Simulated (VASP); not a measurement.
Runs of VASP 6.6.1 on MgSnO2. The structure is monoclinic, space group C2/c (No. 15). Conventional cell: a = 7.801 Å, b = 7.565 Å, c = 5.563 Å, α = 90.00°, β = 127.15°, γ = 90.00°. Mg (site symmetry 2) has 4 O at 1.96 to 2.06 Å as nearest neighbours. Sn (site symmetry 2) is surrounded by 4 O at 2.13 to 2.45 Å. O (site symmetry 1) has 2 Mg at 1.96 to 2.06 Å and 1 Sn at 2.13 Å as nearest neighbours. The cell was built by a generator and needn't be a form met in nature.

```csv
task,cell,k mesh,gap on the mesh (eV),pressure (GPa),largest force (eV/Å)
single point,"C2/c, 16.35 Å³/atom",4 × 4 × 4,(a),0.3,0.02
single point,"P4mm, 19.83 Å³/atom",3 × 5 × 4,1.69,0.0,0.01
single point,"P4/nmm, 18.14 Å³/atom",4 × 4 × 2,1.85,0.0,0.02
relaxation of cell and atoms,relaxed,4 × 4 × 2,1.85,0.0,0.02
```

Alike in all rows: level PBE; potentials or basis VASP PAW PBE potentials, release 64 (Mg, Sn_d, O); no spin polarisation; cutoff (eV) 520; smearing gaussian 0.05 eV.

Task: Fill in the values left out.

Result: (a) 1.07.

Caveats: spin-orbit coupling is left out, which moves the levels of the heavy elements; an odd mesh through Γ misses points on the zone boundary, where band edges often lie (some runs).

A k mesh can miss the band edges, and the runs leave out spin-orbit coupling on Sn.

Wall-clock times with 8 atoms in the input: PBE single point (3 runs), 26 to 46 s each; PBE cell relaxation, 6.5 min. They ran on one MPI rank of Intel Xeon Platinum 8488C (Sapphire Rapids). Launch command: `mpirun -np 1 vasp_std > vasp.out`. The times give a sense of scale, and aren't a controlled comparison. The hosts were shared with other jobs.

Refining the calculation:

The output of the VASP runs behind these results holds a warning:

```
You have a (more or less) 'small supercell' and for smaller cells
it is recommended to use the reciprocal-space projection scheme!
The real-space optimization is not efficient for small cells and it
is also less accurate ...
Therefore, set LREAL=.FALSE. in the INCAR file.
```

LREAL evaluates the projectors on a real-space grid. That approximation is meant to save time in large cells, and LREAL = .FALSE. avoids its error.

The runs in the next table were repeated with the change shown and all else as before. The warning no longer appears.

| run | change | quantity | first run | second run |
| --- | --- | --- | --- | --- |
| MgSnO2, PBE, 4×4×2 mesh, relaxed cell | LREAL Auto → .FALSE. | gap on the k mesh (eV) | 1.85 | 1.85 |
| MgSnO2, PBE, 4×4×4 mesh, fixed geometry | LREAL Auto → .FALSE. | gap on the k mesh (eV) | 1.07 | 1.07 |
| MgSnO2, PBE, 4×4×2 mesh, fixed geometry | LREAL Auto → .FALSE. | gap on the k mesh (eV) | 1.85 | 1.85 |
| MgSnO2, PBE, 3×5×4 mesh, fixed geometry | LREAL Auto → .FALSE. | gap on the k mesh (eV) | 1.69 | 1.69 |

The values in the table hardly move, which could only be known by checking.

All runs used VASP 6.6.1, the later ones in a build with local bug fixes. The second runs took 29 s to 8.5 min each on one core of an Intel Xeon, on a shared host.
